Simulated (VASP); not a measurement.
Here is a VASP 6.6.1 calculation.

File POSCAR:

```
HfO2
1.0
    0.0000000000      2.5291823194      2.5291823194
    2.5291823194      0.0000000000      2.5291823194
    2.5291823194      2.5291823194      0.0000000000
Hf O
1 2
Direct
    0.0000000000      0.0000000000      0.0000000000
    0.2500000000      0.2500000000      0.2500000000
    0.7500000000      0.7500000000      0.7500000000
```

File INCAR.step1:

```
SYSTEM = HfO2
ALGO = Normal
EDIFF = 1E-8
ENCUT = 500
GGA = PE
ISMEAR = 0
LASPH = .True.
LCHARG = .False.
LREAL = .False.
LWAVE = .True.
NELM = 100
PREC = Accurate
SIGMA = 0.01
```

INCAR.step2

```
SYSTEM = HfO2
ALGO = Exact
EDIFF = 1E-8
ENCUT = 500
GGA = PE
ISMEAR = 0
ISTART = 1
LASPH = .True.
LCHARG = .False.
LOPTICS = .True.
LREAL = .False.
LWAVE = .True.
NBANDS = 96
NELM = 1
PREC = Accurate
SIGMA = 0.01
```

Contents of INCAR.step3:

```
SYSTEM = HfO2
ALGO = EVGW0
EDIFF = 1E-8
ENCUT = 500
ENCUTGW = 60.0
GGA = PE
ISMEAR = 0
ISTART = 1
LASPH = .True.
LCHARG = .False.
LREAL = .False.
LWAVE = .False.
NBANDS = 96
NBANDSGW = 20
NELMGW = 1
NOMEGA = 48
PREC = Accurate
PRECFOCK = Fast
SIGMA = 0.01
```

File KPOINTS:

```
k-points
0
Gamma
  4 4 4
  0 0 0
```

Potentials or basis: VASP PAW PBE potentials, release 64 (Hf_sv_GW, O_GW).

Launch:

```sh
$ cat potpaw_PBE.64/Hf_sv_GW/POTCAR potpaw_PBE.64/O_GW/POTCAR > POTCAR
$ cp INCAR.step1 INCAR
$ mpirun -np 1 vasp_std > vasp.out
$ cp INCAR.step2 INCAR
$ mpirun -np 1 vasp_std > vasp.out
$ cp INCAR.step3 INCAR
$ mpirun -np 1 vasp_std > vasp.out
```

Problem. What does it give for the quasiparticle gap?

Solution. 5.03 eV.

Problem. Predict the least direct quasiparticle gap.

Solution. 5.03 eV.

Problem. Predict the band gap on the k mesh, mean-field level.

Solution. 3.81 eV, direct.

Caveat: the k points lie up to 0.54 Å⁻¹ apart; screening cutoff and mesh are small and nothing is extrapolated, so the quasiparticle values aren't converged; spin-orbit coupling is left out, which moves the levels of the heavy elements. A k mesh can miss the band edges.

The VASP run behind this (3 atoms in its input) took 3.7 min of wall time on one MPI rank of Intel Xeon 8259CL. The host was shared with other jobs.

A second look at the settings:

A setting needs another look in the VASP run above. The frequency grid, with NOMEGA = 48 and OMEGAMAX left to VASP, is too coarse. By default VASP stretches the grid to reach the deepest valence level, and Hf_sv_GW holds deep semicore states, so few points are left for the transitions near the gap.

The run was repeated with these lines in the INCAR, and nothing else changed:

```
NOMEGA = 96
OMEGAMAX = 30
```

A third run, with NOMEGA = 192, tests whether that is enough.

|  | first run | second run | third run |
| --- | --- | --- | --- |
| quasiparticle gap (eV) | 5.03 | 4.94 | 4.93 |

The coarse grid made the gap 0.09 eV wider than the second run's. Refining further moves it by only 0.01 eV, so about 4.93 eV is the value to keep from these settings. The k mesh, the bands and the response cutoff are unchanged, so this says nothing about their convergence.

All runs used VASP 6.6.1, the later ones in a build with local bug fixes that don't change this comparison. The second took 102 s on one core of an Intel Xeon Platinum 8259CL, on a shared host.
